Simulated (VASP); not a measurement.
# WC: self-consistent run, by functional and exact exchange

WC, Fm-3m (no. 225), 2 atoms in the cell.

| Functional | Exact exchange | Pressure (GPa) | Gap on the mesh (eV) |
|---|---|---|---|
| hAPBE | 0.2 | -9.20 | 0.000 |
| B3P86 | 0.2 | -8.48 | 0.000 |
| B97-1 | 0.21 | -4.16 | 0.000 |
| X3LYP | 0.218 | -0.47 | 0.000 |
| HSE06 | 0.25 | -9.88 | 0.000 |
| PBE0 (PBEH) | 0.25 | -12.65 | 0.000 |
| PBEsol0 | 0.25 | -18.55 | 0.000 |
| HSE12 | 0.313 | -12.80 | 0.000 |

Limits: the k mesh is coarse, so the gap and the pressure can be far off.

## Input of the first row

INCAR.step1:
```
PREC = Accurate ; ENCUT = 450
EDIFF = 1E-5 ; ISMEAR = 0
SIGMA = 0.02 ; LREAL = False
LASPH = True ; ALGO = Normal
NELM = 100 ; ISIF = 2
LWAVE = True ; LCHARG = False
GGA = PE
```

INCAR.step2:
```
PREC = Accurate ; ENCUT = 450
EDIFF = 1E-6 ; ISMEAR = 0
SIGMA = 0.02 ; LREAL = False
LASPH = True ; ALGO = Normal
NELM = 100 ; ISIF = 2
LWAVE = False ; LCHARG = False
ISTART = 1 ; LHFCALC = True
AEXX = 0.2 ; PRECFOCK = Fast
GGA = LIBXC ; LIBXC1 = HYB_GGA_XC_HAPBE
```

KPOINTS:
```
k-points
0
Gamma
  4 4 4
```

POSCAR:
```
WC
1.0
    0.0000000000      2.1926840000      2.1926840000
    2.1926840000      0.0000000000      2.1926840000
    2.1926840000      2.1926840000      0.0000000000
W C
1 1
Direct
    0.0000000000      0.0000000000      0.0000000000
    0.5000000000      0.5000000000      0.5000000000
```

Commands (each step's output is kept before the next begins):
```
cat potpaw_PBE.64/W_sv/POTCAR potpaw_PBE.64/C/POTCAR > POTCAR
cp INCAR.step1 INCAR
mpirun -np 1 vasp_std > vasp.out
cp INCAR.step2 INCAR
mpirun -np 1 vasp_std > vasp.out
```

Changes of the last row against the first:
```
(step 2)
- AEXX = 0.2
- LIBXC1 = HYB_GGA_XC_HAPBE
+ AEXX = 0.313
+ LIBXC1 = HYB_GGA_XC_HSE12
+ HFSCREEN = 0.185
```

VASP 6.6.1 took 36 s on 1 core (Intel Xeon 6975P-C (Granite Rapids)), a shared host.

A closer look at the VASP input:

There is a warning in the output of the VASP runs behind these results:

```
Your highest band is occupied at some k-points! Unless you are
performing a calculation for an insulator or semiconductor, without
unoccupied bands, you have included TOO FEW BANDS!! Please increase
the parameter NBANDS in file INCAR to ensure that the highest band
is unoccupied at all k-points. It is always recommended to include
a few unoccupied bands to accelerate the convergence of
molecular-dynamics runs (even for insulators or semiconductors),
since the presence of unoccupied bands improves wavefunction
prediction and helps to suppress 'band-crossings'.
```

With so few bands the highest one wasn't always empty. A run without an empty band can't tell whether further states should be occupied, and if they should, its results are off.

Each run in the table below was done again with the change shown and all else as before. The warning no longer appears.

| run | change | quantity | first run | second run |
| --- | --- | --- | --- | --- |
| WC, X3LYP, 4×4×4 mesh | NBANDS default → 19 | pressure (GPa) | -0.47 | -0.46 |
| WC, PBEsol0, 4×4×4 mesh | NBANDS default → 19 | pressure (GPa) | -18.55 | -18.56 |
| WC, hAPBE, 4×4×4 mesh | NBANDS default → 19 | pressure (GPa) | -9.20 | -9.20 |
| WC, PBE0 (PBEH), 4×4×4 mesh | NBANDS default → 19 | pressure (GPa) | -12.65 | -12.65 |
| WC, B3P86, 4×4×4 mesh | NBANDS default → 19 | pressure (GPa) | -8.48 | -8.47 |
| WC, HSE06, 4×4×4 mesh | NBANDS default → 19 | pressure (GPa) | -9.88 | -9.88 |
| WC, HSE12, 4×4×4 mesh | NBANDS default → 19 | pressure (GPa) | -12.80 | -12.80 |
| WC, B97-1, 4×4×4 mesh | NBANDS default → 19 | pressure (GPa) | -4.16 | -4.16 |

The values in the table hardly move, which could only be known by checking.

All runs used VASP 6.6.1, the later ones in a build with local bug fixes. The second runs took 41 s to 77 s each on one core of an Intel Xeon, on a shared host.
